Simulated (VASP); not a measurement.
# PbS (Galena) (Fm-3m) in VASP: further runs

One crystal, PbS (Galena), is run at these levels: PBE, LDA; tasks: G0W0 quasiparticle levels.

All numbers are computed with VASP 6.6.1; they aren't measurements. Logs are shortened: lines on timing, memory, paths and dates and some standing lists are left out, and cuts for length are marked.

**1. Starting point**

It takes space group Fm-3m (No. 225, cubic). Conventional cell: a = 5.931 Å, b = 5.931 Å, c = 5.931 Å, α = 90.00°, β = 90.00°, γ = 90.00°. Pb (site symmetry m-3m) is surrounded by 6 S at 2.97 Å. Around S (site symmetry m-3m) lie 6 Pb at 2.97 Å.

**2. G0W0 quasiparticle levels, PBE**

POSCAR

```
PbS
1.0
    0.0000000000      2.9657500000      2.9657500000
    2.9657500000      0.0000000000      2.9657500000
    2.9657500000      2.9657500000      0.0000000000
Pb S
1 1
Direct
    0.0000000000      0.0000000000      0.0000000000
    0.5000000000      0.5000000000      0.5000000000
```

INCAR.step1

```
PREC = Accurate
ENCUT = 450
EDIFF = 1E-8
ISMEAR = 0
SIGMA = 0.01
LREAL = F
LASPH = T
NELM = 100
ALGO = Normal
LWAVE = T
LCHARG = F
GGA = PE
```

INCAR.step2

```
PREC = Accurate
ENCUT = 450
EDIFF = 1E-8
ISMEAR = 0
SIGMA = 0.01
LREAL = F
LASPH = T
NELM = 1
ALGO = Exact
LWAVE = T
LCHARG = F
GGA = PE
NBANDS = 129
LOPTICS = T
ISTART = 1
```

INCAR.step3

```
PREC = Accurate
ENCUT = 450
EDIFF = 1E-8
ISMEAR = 0
SIGMA = 0.01
LREAL = F
LASPH = T
ALGO = EVGW0
LWAVE = F
LCHARG = F
GGA = PE
NELMGW = 1
NBANDS = 129
ENCUTGW = 100
NOMEGA = 50
PRECFOCK = Fast
ISTART = 1
NBANDSGW = 19
```

KPOINTS

```
regular mesh
0
Gamma
  4 4 4
```

Potentials or basis: VASP PAW PBE potentials, release 64 (Pb_d_GW, S_GW).

On the command line:

```bash
cat potpaw_PBE.64/Pb_d_GW/POTCAR potpaw_PBE.64/S_GW/POTCAR > POTCAR
cp INCAR.step1 INCAR
mpirun -np 1 vasp_std > vasp.out
cp INCAR.step2 INCAR
mpirun -np 1 vasp_std > vasp.out
cp INCAR.step3 INCAR
mpirun -np 1 vasp_std > vasp.out
```

OUTCAR:

```text
PREC = Accurate
   ENCUT = 450
   EDIFF = 1E-8
   ISMEAR = 0
   LREAL = F
   LASPH = T
   GGA = PE
   NELMGW = 1
   ENCUTGW = 100
   PRECFOCK = Fast
   ISTART = 1

 ion  position               nearest neighbor table
   1  0.000  0.000  0.000-
   2  0.500  0.500  0.500-

  LATTYP: Found a face centered cubic cell.
 ALAT       =     5.9315000000

  Lattice vectors:

 A1 = (   0.0000000000,   2.9657500000,   2.9657500000)
 A2 = (   2.9657500000,   0.0000000000,   2.9657500000)
 A3 = (   2.9657500000,   2.9657500000,   0.0000000000)

Analysis of symmetry for initial positions (statically):
=====================================================================
 Subroutine PRICEL returns:
 Original cell was already a primitive cell.

 Routine SETGRP: Setting up the symmetry group for a
 face centered cubic supercell.

 Subroutine GETGRP returns: Found 48 space group operations
 (whereof 48 operations were pure point group operations)
 out of a pool of 48 trial point group operations.

The static configuration has the point symmetry O_h .

Analysis of symmetry for dynamics (positions and initial velocities):
=====================================================================
 Subroutine PRICEL returns:
 Original cell was already a primitive cell.

 Routine SETGRP: Setting up the symmetry group for a
 face centered cubic supercell.

 Subroutine GETGRP returns: Found 48 space group operations
 (whereof 48 operations were pure point group operations)
 out of a pool of 48 trial point group operations.

The dynamic configuration has the point symmetry O_h .

 Subroutine INISYM returns: Found 48 space group operations
 (whereof 48 operations are pure point group operations),
 and found     1 'primitive' translations

----------------------------------------------------------------------------------------

                                     Primitive cell

  volume of cell :      52.1715

  direct lattice vectors                    reciprocal lattice vectors
     0.000000000  2.965750000  2.965750000    -0.168591419  0.168591419  0.168591419
     2.965750000  0.000000000  2.965750000     0.168591419 -0.168591419  0.168591419
     2.965750000  2.965750000  0.000000000     0.168591419  0.168591419 -0.168591419
[... 40 lines left out ...]
            Coordinates               Weight
  0.000000  0.000000  0.000000      1.000000
  0.250000  0.000000  0.000000      8.000000
  0.500000  0.000000  0.000000      4.000000
  0.250000  0.250000  0.000000      6.000000
  0.500000  0.250000  0.000000     24.000000
 -0.250000  0.250000  0.000000     12.000000
  0.500000  0.500000  0.000000      3.000000
 -0.250000  0.500000  0.250000      6.000000
   k-points           NKPTS =      8   k-points in BZ     NKDIM =     64   number of bands    NBANDS=    129
   number of dos      NEDOS =    301   number of ions     NIONS =      2
   total plane-waves  NPLWV =  27000
   dimension x,y,z NGX =    30 NGY =   30 NGZ =   30
   dimension x,y,z NGXF=    60 NGYF=   60 NGZF=   60
   ions per type =               1   1
   NGX,Y,Z   is equivalent  to a cutoff of  11.89, 11.89, 11.89 a.u.
   NGXF,Y,Z  is equivalent  to a cutoff of  23.78, 23.78, 23.78 a.u.
 SYSTEM =  unknown system
   PREC   = accura    normal or accurate (medium, high low for compatibility)
   ISTART =      1    job   : 0-new  1-cont  2-samecut
   ICHARG =      0    charge: 1-file 2-atom 10-const
   ISPIN  =      1    spin polarized calculation?
   LNONCOLLINEAR =      F non collinear calculations
   LSORBIT =      F    spin-orbit coupling
   LASPH  =      T    aspherical Exc in radial PAW
   ENCUT  =  450.0 eV  33.07 Ry    5.75 a.u.   7.25  7.25  7.25*2*pi/ulx,y,z
   NELM   =     60;   NELMIN=  2; NELMDL=  0     # of ELM steps
   EDIFF  = 0.1E-07   stopping-criterion for ELM
   LREAL  =      F    real-space projection
   EDIFFG = 0.1E-06   stopping-criterion for IOM
   NSW    =      0    number of steps for IOM
   IBRION =     -1    ionic relax: 0-MD 1-quasi-New 2-CG
   NFREE  =      0    steps in history (QN), initial steepest desc. (CG)
   ISIF   =      0    stress and relaxation
   ISYM   =      3    0-nonsym 1-usesym 2-fastsym
   POTIM  = 0.5000    time-step for ionic-motion
   TEBEG  =    0.0;   TEEND  =   0.0 temperature during run
   PSTRESS=    0.0 pullay stress
   NELECT =      22.0000    total number of electrons
   NUPDOWN=      -1.0000    fix difference up-down
   EMIN   =  10.00;   EMAX   =-10.00  energy-range for DOS
   EFERMI =   0.00;   METHOD = LEGACY
   ISMEAR =     0;   SIGMA  =   0.01  broadening in eV -4-tet -1-fermi 0-gaus
   EFERMI_NEDOS =   21; number of points for ismear=-14 and -15
   IALGO  =     38    algorithm
   IMIX   =      4    mixing-type and parameters
     AMIX     =   0.40;   BMIX     =  1.00
     AMIX_MAG =   1.60;   BMIX_MAG =  1.00
  volume/ion in A,a.u.               =      26.09       176.04
  Fermi-wavevector in a.u.,A,eV,Ry     =   1.227640  2.319904 20.505355  1.507101
  Thomas-Fermi vector in A             =   2.362596
   LORBIT       =      0    0 simple, 1 ext, 2 COOP (PROOUT), +10 PAW based schemes
   GGA     = PE    functional components
   LHFCALC =     T    Hartree Fock is set to
   PRECFOCK=fast      Normal, Fast or Accurate (Low or Medium for compatibility)
   ENCUT4O =  -1.0   cutoff for four orbital integrals eV
   NKREDX  =     1    reduce k-point grid by
   NKREDY  =     1    reduce k-point grid by
   NKREDZ  =     1    reduce k-point grid by
   AEXX    =    1.0000 exact exchange contribution
   HFSCREEN=    0.0000 screening length (either q_TF or 0.3 A-1)
   HFSCREENC=   0.0000 screening length for correlation (either q_TF or 0.3 A-1)
   ENCUTFOCK=  -1.0 apply spherical cutoff to Coloumb kernel
   IVDW    =     0    specifies the selected vdW correction
   LEPSILON=     F    determine dielectric tensor
   LRPA    =     F    only Hartree local field effects (RPA)
   LRPAFORCE           =     F    calculate RPA forces
   ENCUTGW             = 100.0    cutoff for response function in eV
   ENCUTGWSOFT         =  80.0    soft cutoff for Coulomb kernel in GW response function in eV
   ENCUTLF             =  -1.0    cutoff for local field effects
   NELMGW              =     1    number of iterations in solving QP/BSE equation
   NELMHF              =     1    number of iterations in the inner HF iteration
   NKREDLFX            =     1    NKREDLFY  =   1   NKREDLFZ  =   1
 non-spin polarized calculation
 Gauss-broadening in eV      SIGMA  =   0.01
  energy-cutoff  :      450.00
  volume of cell :       52.17
 maximum number of plane-waves:      1158
 NGX is ok and might be reduce to    30
  NGX = 16; NGY = 16; NGZ = 16
   NGX = 15   NGY = 15   NGZ = 15
 maximum number of plane-waves:       125
 NGX is ok and might be reduce to    14

 QP shifts <psi_nk| G(iteration)W_0 |psi_nk>: iteration 1
 for sc-GW calculations column KS-energies equals QP-energies in previous step
 and V_xc(KS)=  KS-energies - (<T + V_ion + V_H > + <T+V_H+V_ion>^1  + <V_x>^1)

 k-point   1 :       0.0000    0.0000    0.0000
  band No.  KS-energies  QP-energies   sigma(KS)   V_xc(KS)     V^pw_x(r,r')   Z            occupation Imag(sigma)

      1    -135.6636    -162.5729     -29.0899       5.4613     -36.1653       0.7788       2.0000       1.1946
      2     -13.0011     -21.6901     -20.7082      -9.8451     -25.2157       0.7999       2.0000       1.0407
      3     -13.0011     -21.6901     -20.7082      -9.8451     -25.2157       0.7999       2.0000       1.0407
      4     -13.0011     -21.6901     -20.7082      -9.8451     -25.2157       0.7999       2.0000       1.0407
      5     -12.9846     -21.6868     -20.7632      -9.8855     -25.3285       0.8000       2.0000       1.0650
      6     -12.9846     -21.6868     -20.7632      -9.8855     -25.3285       0.8000       2.0000       1.0650
[... 159 lines left out ...]
      5     -12.9841     -21.6890     -20.7380      -9.8623     -25.2682       0.8004       2.0000       1.0536
      6     -12.9395     -21.6815     -20.7868      -9.8604     -25.2910       0.8001       2.0000       1.0328
[... 11 lines left out ...]
     18      15.8663      16.9954      -9.3011     -10.6592      -4.2099       0.8314       0.0000      -1.2063
     19      16.5352      17.4458     -10.0837     -11.1693      -5.0304       0.8388       0.0000      -1.2103
```

OUTCAR.step1:

```text
PREC = Accurate
   ENCUT = 450
   EDIFF = 1E-8
   ISMEAR = 0
   LREAL = F
   LASPH = T
[... 346 lines left out ...]
 -----------------------------------------------------------------------------------
      0.00000      0.00000      0.00000        -0.000000      0.000000     -0.000000
      2.96575      2.96575      2.96575         0.000000     -0.000000      0.000000
 -----------------------------------------------------------------------------------
    total drift:                               -0.000000      0.000000      0.000000

  FREE ENERGIE OF THE ION-ELECTRON SYSTEM (eV)
  ---------------------------------------------------
  free  energy   TOTEN  =        -8.7356813311 eV

  energy  without entropy=       -8.7356813311  energy(sigma->0) =       -8.73568133
```

OUTCAR.step2:

```text
PREC = Accurate
   ENCUT = 450
   EDIFF = 1E-8
   ISMEAR = 0
   LREAL = F
[... 746 lines left out ...]
     0.00000   -65.09842   -65.09842   -65.09842     0.00000     0.00000    -0.00000
     2.77224     8.89509     8.89509     8.89509     0.00000     0.00000    -0.00000
     5.54448    -4.93371    -4.93371    -4.93371    -0.00000    -0.00000     0.00000
     8.31672    -0.30777    -0.30777    -0.30777     0.00000    -0.00000     0.00000
    11.08895    -1.25406    -1.25406    -1.25406    -0.00000    -0.00000    -0.00000
    13.86119    -0.49395    -0.49395    -0.49395    -0.00000    -0.00000     0.00000
[... 92 lines left out ...]
   271.67936     0.99044     0.99044     0.99044    -0.00000    -0.00000    -0.00000
   274.45160     0.99064     0.99064     0.99064    -0.00000    -0.00000    -0.00000
```

Wall time 3.1 min (1 thread of AMD EPYC 9R45 (Zen 5), shared host); peak memory 0.43 GiB.

What came out:

```
Band gap on the k mesh, mean-field level : 0.36 eV, direct
Quasiparticle gap                        : 1.21 eV
Least direct quasiparticle gap           : 1.21 eV
```

Caveat: the k mesh is coarse (spacing up to 0.46 Å⁻¹), so the values aren't converged; screening cutoff and mesh are small and nothing is extrapolated, so the quasiparticle values aren't converged; spin-orbit coupling is left out, which as a rule narrows the gap of such compounds by several tenths of an eV. A k mesh can miss the band edges.

(Continued in part 2 of 2.)

A closer look at the VASP input:

There is a warning in the output of one of the VASP runs behind these results (PbS, GW on PBE, 4×4×4 mesh):

```
Automatic setting of frequency mesh for GW failed. Frequency mesh
properly not suitable for determining QP energies. Consider
increasing number of kpoints.
```

The frequency grid, with NOMEGA = 50 and OMEGAMAX left to VASP, is too coarse for a Kohn–Sham gap of 0.36 eV. The warning speaks of k-points, but it appears when OMEGAMAX/NOMEGA is more than about half the Kohn–Sham gap, and a denser frequency grid ends it on the same k mesh.

The run was repeated with these lines in the INCAR, and nothing else changed:

```
NOMEGA = 192
OMEGAMAX = 30
```

The warning no longer appears. A third run, with NOMEGA = 288, tests whether that is enough.

|  | first run | second run | third run |
| --- | --- | --- | --- |
| quasiparticle gap (eV) | 1.21 | 0.57 | 0.56 |

The coarse grid made the gap 0.64 eV wider than the second run's. Refining further moves it by only 0.01 eV, so about 0.56 eV is the value to keep from these settings. The k mesh, the bands and the response cutoff are unchanged, so this says nothing about their convergence.

All runs used VASP 6.6.1, the later ones in a build with local bug fixes that don't change this comparison. The second took 147 s on one core of an Intel Xeon 6975P-C, on a shared host.
